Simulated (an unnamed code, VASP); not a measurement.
# Cross-check of InSe between VASP and the unnamed code, part 2 of 2

One calculation is typed for both programs; each brings its own data sets. How far apart do they land? The cell is taken from a series of runs on this material, whose earlier steps may have relaxed, scaled, displaced or heated it; both programs get it as it stands.

VASP 6.6.1 and the unnamed code.

So far: Set-up; the unnamed code: G0W0 gap, PBE.

### Step 3. VASP: G0W0 gap, PBE

Level of this step: G0W0 on PBE; plane waves and PAW (In_d_GW, Se_GW) (VASP).

The same cell, functional and mesh now go to VASP, with its own data sets.

Lines of VASP's logs that name or quote its potential files are left out.

The run reads the wave functions of an earlier VASP run, which isn't shown here.

INCAR

```
SYSTEM = InSe
PREC = Accurate
ENCUT = 300
ISMEAR = 0
SIGMA = 0.01
LREAL = .FALSE.
GGA = PE
NBANDS = 496
ALGO = EVGW0
NELMGW = 1
ENCUTGW = 90
NOMEGA = 64
PRECFOCK = Fast
NBANDSGW = 48
LWAVE = .FALSE.
LCHARG = .FALSE.
```

POSCAR

```
InSe
1.0
    4.0336034873      0.0000000000      0.0000000000
   -2.0168017436      3.4932030888      0.0000000000
    0.0000000000      0.0000000000     16.7524956784
In Se
4 4
Direct
    0.3333333333      0.6666666667      0.1666143941
    0.6666666667      0.3333333333      0.6666143941
    0.3333333333      0.6666666667      0.3333856059
    0.6666666667      0.3333333333      0.8333856059
    0.3333333333      0.6666666667      0.5898925023
    0.6666666667      0.3333333333      0.0898925023
    0.3333333333      0.6666666667      0.9101074977
    0.6666666667      0.3333333333      0.4101074977
```

KPOINTS

```
Automatic mesh
0
Gamma
6 6 2
0 0 0
```

Potentials, in the order of the species: In_d_GW and Se_GW (PBE family, release 64).

Command:

```bash
$ mpirun -np 16 vasp_std
```

Numbers of over 12 decimals in the logs are rounded to 6 here.

The log of the run:

```text
[banner, memory and clock lines left out]
running   16 mpi-ranks, on    1 nodes
 distrk:  each k-point on   16 cores,    1 groups
 distr:  one band on    1 cores,   16 groups

 POSCAR found type information on POSCAR InSe
 POSCAR found :  2 types and       8 ions
|                                                                             |
|           W    W    AA    RRRRR   N    N  II  N    N   GGGG   !!!           |
|           W    W   A  A   R    R  NN   N  II  NN   N  G    G  !!!           |
|           W    W  A    A  R    R  N N  N  II  N N  N  G       !!!           |
|           W WW W  AAAAAA  RRRRR   N  N N  II  N  N N  G  GGG   !            |
|           WW  WW  A    A  R   R   N   NN  II  N   NN  G    G                |
|           W    W  A    A  R    R  N    N  II  N    N   GGGG   !!!           |
|                                                                             |
|     For optimal performance we recommend to set                             |
|       NCORE = 2 up to number-of-cores-per-socket                            |
|     NCORE specifies how many cores store one orbital (NPAR=cpu/NCORE).      |
|     This setting can greatly improve the performance of VASP for DFT.       |
|     The default, NCORE=1 might be grossly inefficient on modern             |
|     multi-core architectures or massively parallel machines. Do your [...]  |
|     Unfortunately you need to use the default for GW and RPA                |
|     calculations (for HF NCORE is supported but not extensively tested      |
|     yet).                                                                   |
|                                                                             |

|                                                                             |
|           W    W    AA    RRRRR   N    N  II  N    N   GGGG   !!!           |
|           W    W   A  A   R    R  NN   N  II  NN   N  G    G  !!!           |
|           W    W  A    A  R    R  N N  N  II  N N  N  G       !!!           |
|           W WW W  AAAAAA  RRRRR   N  N N  II  N  N N  G  GGG   !            |
|           WW  WW  A    A  R   R   N   NN  II  N   NN  G    G                |
|           W    W  A    A  R    R  N    N  II  N    N   GGGG   !!!           |
|                                                                             |
|     The default for ENCUTGWSOFT is different in this version of VASP.       |
|     please manually set ENCUTGWSOFT =90 in the INCAR file.                  |
|                                                                             |

 LDA part: xc-table for (Slater+PW92), standard interpolation
 found WAVECAR, reading the header
 POSCAR, INCAR and KPOINTS ok, starting setup
 FFT: planning ... GRIDC
 FFT: planning ... GRID_SOFT
 FFT: planning ... GRID
 reading WAVECAR
 the WAVECAR file was read successfully
 initial charge from wavefunction

 The Fermi energy was updated, please check that it is located mid-gap
 values below the HOMO (VB) or above the LUMO (CB) will cause erroneous energies
 E-fermi :   3.2370

 calculate exact exchange contribution
 the WAVEDER file was read successfully
|                                                                             |
|           W    W    AA    RRRRR   N    N  II  N    N   GGGG   !!!           |
|           W    W   A  A   R    R  NN   N  II  NN   N  G    G  !!!           |
|           W    W  A    A  R    R  N N  N  II  N N  N  G       !!!           |
|           W WW W  AAAAAA  RRRRR   N  N N  II  N  N N  G  GGG   !            |
|           WW  WW  A    A  R   R   N   NN  II  N   NN  G    G                |
|           W    W  A    A  R    R  N    N  II  N    N   GGGG   !!!           |
|                                                                             |
|     Automatic setting of frequency mesh for GW failed. Frequency mesh       |
|     properly not suitable for determining QP energies. Consider             |
|     increasing number of kpoints.                                           |
|                                                                             |

energies w=
    0.000    0.000    0.169    0.000    0.337    0.000    0.504    0.000
    0.670    0.000    0.835    0.000    0.998    0.000    1.159    0.000
    1.318    0.000    1.475    0.000    1.629    0.000    1.782    0.000
    1.932    0.000    2.080    0.000    2.227    0.000    2.372    0.000
    2.515    0.000    2.657    0.000    2.798    0.000    2.938    0.000
    3.078    0.000    3.218    0.000    3.358    0.000    3.498    0.000
    3.640    0.000    3.783    0.000    3.927    0.000    4.074    0.000
    4.223    0.000    4.376    0.000    4.533    0.000    4.694    0.000
    4.860    0.000    5.031    0.000    5.209    0.000    5.396    0.000
    5.591    0.000    5.796    0.000    6.013    0.000    6.242    0.000
    6.487    0.000    6.749    0.000    7.032    0.000    7.337    0.000
    7.671    0.000    8.036    0.000    8.439    0.000    8.887    0.000
    9.389    0.000    9.956    0.000   10.603    0.000   11.350    0.000
   12.221    0.000   13.252    0.000   14.492    0.000   16.012    0.000
   17.919    0.000   20.379    0.000   23.673    0.000   28.301    0.000
   35.270    0.000   46.929    0.000   70.342    0.000  141.037    0.000
 responsefunction array rank=     480
 LDA part: xc-table for (Slater+PW92), standard interpolation

 allocating   4 responsefunctions rank=   480
 shmem allocating  64 responsefunctions rank=   480
 response function shared by NCSHMEM nodes    1
 Doing            4  frequencies on each core in blocks of           64
NQ=   1    0.0000    0.0000    0.0000,
|.........|.........|.........|.........|.........|.........|.........|.........
 performed       3172000 updates of chi_q(r,r)
 total number of BLAS operations       5162.81 Gflops
NQ=   2    0.1667    0.0000    0.0000,
|.........|.........|.........|.........|.........|.........|.........|.........
 performed       8535000 updates of chi_q(r,r)
 total number of BLAS operations      13967.32 Gflops
NQ=   3    0.3333    0.0000    0.0000,
|.........|.........|.........|.........|.........|.........|.........|.........
 performed      13898000 updates of chi_q(r,r)
 total number of BLAS operations      22733.00 Gflops
NQ=   4    0.5000    0.0000    0.0000,
|.........|.........|.........|.........|.........|.........|.........|.........
 performed      18023000 updates of chi_q(r,r)
 total number of BLAS operations      29535.02 Gflops
NQ=   5    0.1667    0.1667    0.0000,
|.........|.........|.........|.........|.........|.........|.........|.........
 performed      23386000 updates of chi_q(r,r)
 total number of BLAS operations      38339.53 Gflops
NQ=   6    0.3333    0.1667    0.0000,
|.........|.........|.........|.........|.........|.........|.........|.........
 performed      29320000 updates of chi_q(r,r)
 total number of BLAS operations      48605.08 Gflops
NQ=   7    0.3333    0.3333    0.0000,
|.........|.........|.........|.........|.........|.........|.........|.........
 performed      32968000 updates of chi_q(r,r)
 total number of BLAS operations      54917.05 Gflops
NQ=   8    0.0000    0.0000    0.5000,
|.........|.........|.........|.........|.........|.........|.........|.........
 performed      36140000 updates of chi_q(r,r)
 total number of BLAS operations      60524.02 Gflops
NQ=   9    0.1667    0.0000    0.5000,
|.........|.........|.........|.........|.........|.........|.........|.........
 performed      41503000 updates of chi_q(r,r)
 total number of BLAS operations      69212.30 Gflops
NQ=  10    0.3333    0.0000    0.5000,
|.........|.........|.........|.........|.........|.........|.........|.........
 performed      46866000 updates of chi_q(r,r)
 total number of BLAS operations      78291.02 Gflops
NQ=  11    0.5000    0.0000    0.5000,
|.........|.........|.........|.........|.........|.........|.........|.........
 performed      50991000 updates of chi_q(r,r)
 total number of BLAS operations      85519.02 Gflops
NQ=  12    0.1667    0.1667    0.5000,
|.........|.........|.........|.........|.........|.........|.........|.........
 performed      56354000 updates of chi_q(r,r)
 total number of BLAS operations      94053.53 Gflops
NQ=  13    0.3333    0.1667    0.5000,
|.........|.........|.........|.........|.........|.........|.........|.........
 performed      62288000 updates of chi_q(r,r)
 total number of BLAS operations     104099.50 Gflops
NQ=  14    0.3333    0.3333    0.5000,
|.........|.........|.........|.........|.........|.........|.........|.........
 performed      65936000 updates of chi_q(r,r)
 total number of BLAS operations     110825.26 Gflops
 resolving degeneracies of screened two electron integrals

 calculate QP shifts <psi_nk| G(iteration)W_0 |psi_nk>: iteration 1
 entering main loop
```

From OUTCAR (step 3):

```text
ion  position               nearest neighbor table
   1  0.333  0.667  0.167-   6 2.66   6 2.66   6 2.66   3 2.79
   2  0.667  0.333  0.667-   5 2.66   5 2.66   5 2.66   4 2.79
   3  0.333  0.667  0.333-   8 2.66   8 2.66   8 2.66   1 2.79
   4  0.667  0.333  0.833-   7 2.66   7 2.66   7 2.66   2 2.79
   5  0.333  0.667  0.590-   2 2.66   2 2.66   2 2.66
   6  0.667  0.333  0.090-   1 2.66   1 2.66   1 2.66
   7  0.333  0.667  0.910-   4 2.66   4 2.66   4 2.66
   8  0.667  0.333  0.410-   3 2.66   3 2.66   3 2.66

  LATTYP: Found a hexagonal cell.
 ALAT       =     4.0336034873
 C/A-ratio  =     4.1532331403

 Subroutine GETGRP returns: Found 24 space group operations
 (whereof 12 operations were pure point group operations)

The static configuration has the point symmetry D_3d.
 The point group associated with its full space group is D_6h.

 Found     14 irreducible k-points:

   k-points           NKPTS =     14   k-points in BZ     NKDIM =     72   number of bands    NBANDS=    496

   dimension x,y,z NGX =    24 NGY =   24 NGZ =   96
   dimension x,y,z NGXF=    48 NGYF=   48 NGZF=  192

   ENCUT  =  300.0 eV  22.05 Ry    4.70 a.u.   5.70  5.70 23.66*2*pi/ulx,y,z

   NELECT =      76.0000    total number of electrons

  energy-cutoff  :      300.00
  volume of cell :      236.05
      direct lattice vectors                 reciprocal lattice vectors
     4.033603487  0.000000000  0.000000000     0.247917279  0.143135108  0.000000000
    -2.016801744  3.493203089  0.000000000     0.000000000  0.286270215  0.000000000
     0.000000000  0.000000000 16.752495678     0.000000000  0.000000000  0.059692599

 k-points in reciprocal lattice and weights: Automatic mesh
   0.00000000  0.00000000  0.00000000       0.014
   0.16666667  0.00000000  0.00000000       0.083
   0.33333333  0.00000000  0.00000000       0.083
   0.50000000  0.00000000  0.00000000       0.042
   0.16666667  0.16666667  0.00000000       0.083
   0.33333333  0.16666667  0.00000000       0.167
   0.33333333  0.33333333  0.00000000       0.028
   0.00000000  0.00000000  0.50000000       0.014
   0.16666667  0.00000000  0.50000000       0.083
[...]
0.33333333  0.16666667  0.50000000       0.167
   0.33333333  0.33333333  0.50000000       0.028

 E-fermi :   3.2370

 QP shifts <psi_nk| G(iteration)W_0 |psi_nk>: iteration 1
 for sc-GW calculations column KS-energies equals QP-energies in previous step
 and V_xc(KS)=  KS-energies - (<T + V_ion + V_H > + <T+V_H+V_ion>^1  + <V_x>^1)
 k-point   1 :       0.0000    0.0000    0.0000
  band No.  KS-energies  QP-energies   sigma(KS)   V_xc(KS)     V^pw_x(r,r')   Z            occupation Imag(sigma)
    ...
     35       1.8926       1.4420     -12.8526     -12.2320     -14.5191       0.7260       2.0000       0.1052
     36       1.9689       1.5312     -12.9134     -12.3112     -14.5623       0.7267       2.0000       0.1034
     37       1.9689       1.5312     -12.9134     -12.3112     -14.5623       0.7267       2.0000       0.1034
     38       3.0702       2.6477     -12.1983     -11.6270     -13.1413       0.7397       2.0000       0.0934
     39       3.4037       3.6221     -10.2553     -10.5381      -7.2674       0.7723       0.0000       0.0372
     40       4.7815       5.0619     -10.9223     -11.2953      -7.6030       0.7518       0.0000       0.0225
     41       5.1723       5.3843      -9.5972      -9.8723      -5.8557       0.7708       0.0000       0.0153
     42       5.1723       5.3843      -9.5972      -9.8723      -5.8557       0.7708       0.0000       0.0153
    ...

 k-point   2 :       0.1667    0.0000    0.0000
  band No.  KS-energies  QP-energies   sigma(KS)   V_xc(KS)     V^pw_x(r,r')   Z            occupation Imag(sigma)
    ...
     35       1.6109       1.1327     -12.6833     -12.0226     -14.3984       0.7238       2.0000       0.1070
     36       1.7257       1.2621     -12.7998     -12.1603     -14.5051       0.7250       2.0000       0.1051
     37       2.0071       1.4736     -11.6613     -10.9319     -12.9636       0.7315       2.0000       0.0997
     38       2.8311       2.3868     -12.2530     -11.6496     -13.3445       0.7364       2.0000       0.0982
     39       4.6361       4.9357     -10.8940     -11.2897      -7.6939       0.7572       0.0000       0.0345
     40       5.1620       5.5100     -11.1408     -11.6078      -7.6665       0.7451       0.0000       0.0293
     41       5.6584       5.8243      -9.2197      -9.4362      -5.3784       0.7663       0.0000       0.0075
     42       5.9655       6.1876      -9.5225      -9.8148      -5.5723       0.7599       0.0000       0.0064
    ...

 k-point   3 :       0.3333    0.0000    0.0000
  band No.  KS-energies  QP-energies   sigma(KS)   V_xc(KS)     V^pw_x(r,r')   Z            occupation Imag(sigma)
    ...
     35       1.1853       0.6748     -12.1571     -11.4390     -14.0479       0.7109       2.0000       0.1130
     36       1.2876       0.7836     -12.6147     -11.9146     -14.4398       0.7199       2.0000       0.1095
     37       1.8406       1.3059     -11.6320     -10.9003     -12.9096       0.7307       2.0000       0.1075
     38       2.0540       1.5209     -11.8386     -11.1130     -13.0523       0.7347       2.0000       0.1046
     39       4.5109       4.5549      -8.5891      -8.6458      -5.1159       0.7747       0.0000      -0.0024
     40       4.6408       4.8966     -10.4341     -10.7698      -6.9737       0.7622       0.0000       0.0398
     41       5.1054       5.4224     -10.6875     -11.1082      -7.0448       0.7535       0.0000       0.0329
     42       5.2257       5.3406      -9.2552      -9.4065      -5.6778       0.7600       0.0000      -0.0021
    ...

 k-point   4 :       0.5000    0.0000    0.0000
  band No.  KS-energies  QP-energies   sigma(KS)   V_xc(KS)     V^pw_x(r,r')   Z            occupation Imag(sigma)
    ...
     35       0.9813       0.3730     -11.0589     -10.2181     -12.5203       0.7236       2.0000       0.1147
     36       1.0013       0.4766     -11.9774     -11.2332     -13.9735       0.7050       2.0000       0.1146
     37       1.0908       0.5715     -12.5397     -11.8156     -14.4196       0.7173       2.0000       0.1117
     38       1.7187       1.1536     -11.5748     -10.8075     -12.7734       0.7365       2.0000       0.1057
     39       4.1713       4.3659     -10.0495     -10.3017      -6.6380       0.7718       0.0000       0.0401
     40       4.2725       4.3078      -8.7923      -8.8380      -5.5108       0.7717       0.0000      -0.0061
     41       4.9916       5.0859      -9.3206      -9.4447      -5.8827       0.7595       0.0000      -0.0033
     42       5.0003       5.2960     -10.6002     -10.9915      -6.9446       0.7557       0.0000       0.0339
    ...

[... 4 further parts left out ...]
```

### Step 4. Differences

Known differences besides the potentials themselves: fixed occupations in the unnamed code, narrow Gaussian smearing in VASP; the data sets hold 116 valence electrons in the unnamed code (on its PAW soft_1 files) and 76 in VASP; the cutoff is 420 eV in the unnamed code and 300 eV in VASP; VASP leaves aspherical gradient terms in its spheres out (LASPH is not set), the unnamed code keeps them; the unnamed code integrates over frequency by contour deformation, VASP on a grid of NOMEGA points; the unnamed code's G0W0 levels solve the quasiparticle equation, VASP's are linearised. Total energies have different zeros and are not compared.

Both answers:

| quantity | unnamed code | VASP | difference |
| --- | --- | --- | --- |
| G0W0 gap on the mesh (eV) | 0.92 | 0.97 | -0.06 |
| Kohn-Sham gap under it (eV) | 0.36 | 0.33 | +0.02 |

VASP's log warns that its frequency grid doesn't suit quasiparticle energies on this mesh.

### Step 5. What came out

```yaml
difference_in_g0w0_gap_on_the_mesh_g0w0_gap_pbe: -0.058 eV
```

What this shows: The difference in G0W0 gap on the mesh is -0.058 eV (G0W0 gap, PBE). The data sets hold unlike numbers of valence electrons (116 in the unnamed code and 76 in VASP), so part of the differences comes from the potentials. Such differences can come from data sets, numerical settings and the points named under the comparisons, not from the functional's error against experiment.

### Following up the warning on the frequency grid

Before these numbers are used, one warning in the log of VASP's run of step 3 needs an answer:

```text
 -----------------------------------------------------------------------------
|                                                                             |
|           W    W    AA    RRRRR   N    N  II  N    N   GGGG   !!!           |
|           W    W   A  A   R    R  NN   N  II  NN   N  G    G  !!!           |
|           W    W  A    A  R    R  N N  N  II  N N  N  G       !!!           |
|           W WW W  AAAAAA  RRRRR   N  N N  II  N  N N  G  GGG   !            |
|           WW  WW  A    A  R   R   N   NN  II  N   NN  G    G                |
|           W    W  A    A  R    R  N    N  II  N    N   GGGG   !!!           |
|                                                                             |
|     Automatic setting of frequency mesh for GW failed. Frequency mesh       |
|     properly not suitable for determining QP energies. Consider             |
|     increasing number of kpoints.                                           |
|                                                                             |
 -----------------------------------------------------------------------------
```

NOMEGA = 64 has to cover frequencies up to 141 eV, and near 10 eV its points are 0.65 eV apart. Its first step, 0.17 eV, is too large beside a starting gap of 0.33 eV. The warning suggests more k points, but the grid itself can be refined on the same mesh. A coarse grid also brings a wide broadening, because the default CSHIFT goes as OMEGAMAX/NOMEGA, and that shifts the quasiparticle levels.

The rerun takes more frequencies, sets the end of the grid's dense part (OMEGAMAX), and fixes CSHIFT so that grid and broadening can be tested one at a time. After a fresh ground state and empty bands, the GW step runs with these changes:

```diff
-NOMEGA = 64
+NOMEGA = 384
+MAXMEM = 1400
+OMEGAMAX = 30
+CSHIFT = 0.2
```

MAXMEM only caps each rank's memory. Started by `mpirun -np 31 vasp_std`, it gives these band edges in OUTCAR:

```text
 k-point   1 :       0.0000    0.0000    0.0000
  band No.  KS-energies  QP-energies   sigma(KS)   V_xc(KS)     V^pw_x(r,r')   Z            occupation Imag(sigma)
    ...
     38       3.0702       2.6762     -12.1596     -11.6270     -13.1413       0.7398       2.0000       0.0225
     39       3.4037       3.6661     -10.1973     -10.5381      -7.2674       0.7698       0.0000      -0.0484
```

One finer run alone wouldn't show convergence, so it is part of a series:

| run | NOMEGA | OMEGAMAX (eV) | CSHIFT (eV) | spacing near 10 eV (eV) | grid warning | gap (eV) |
| --- | --- | --- | --- | --- | --- | --- |
| first run | 64 | default | default | 0.65 | yes | 0.974 |
| the same again | 64 | default | default | 0.65 | yes | 0.974 |
| test | 192 | 30 | 0.4 | 0.12 | no | 1.032 |
| test | 192 | 30 | 0.2 | 0.12 | no | 0.990 |
| rerun | 384 | 30 | 0.2 | 0.13 | no | 0.990 |
| test | 384 | 30 | 0.1 | 0.13 | no | 0.966 |

Doubling the grid from 192 to 384 points moves the gap by under 1 meV, and the warning is gone. By the logs the larger grid is no finer near 10 eV, so it doesn't test the spacing there. Halving the broadening from 0.4 to 0.2 eV moves it by 42 meV, and halving it again by 24 meV. Apart from that spacing, the frequency integration is now good to about 0.05 eV. The first run was on 16 MPI ranks of AMD EPYC 9R45 (Zen 5), shared host. The new runs used another build of VASP 6.6.1, on 31 MPI ranks of AMD EPYC (Zen 4) in a virtual machine, shared host.

The gap goes from 0.974 to 0.990 eV. So the coarse grid happened to matter little here, which only the rerun could show. The reruns keep the bands, response cutoff and k mesh of the first, so they say nothing about convergence in those.

Beside the unnamed code, whose run is unchanged:

| quantity (eV) | unnamed code | VASP, first | VASP, rerun | difference, first | difference, rerun |
| --- | --- | --- | --- | --- | --- |
| G0W0 gap | 0.92 | 0.97 | 0.99 | -0.06 | -0.07 |

The two programs' G0W0 gaps were 0.06 eV apart, and now are 0.07 eV apart. Mending VASP's frequency grid hardly changes that.

[Lines on the potential files, build, host, timing and source positions are cut from VASP's logs without a mark.]

[Logs are printed without paths, hosts, clocks, repeated set-up lines and the standing remarks that a program may print on its own settings, such as how far it seeks lower states.]

[Hosts, paths, dates, database ids (printed as entryN), source tags and the programs' standing remarks are cut or masked in the printed files.]
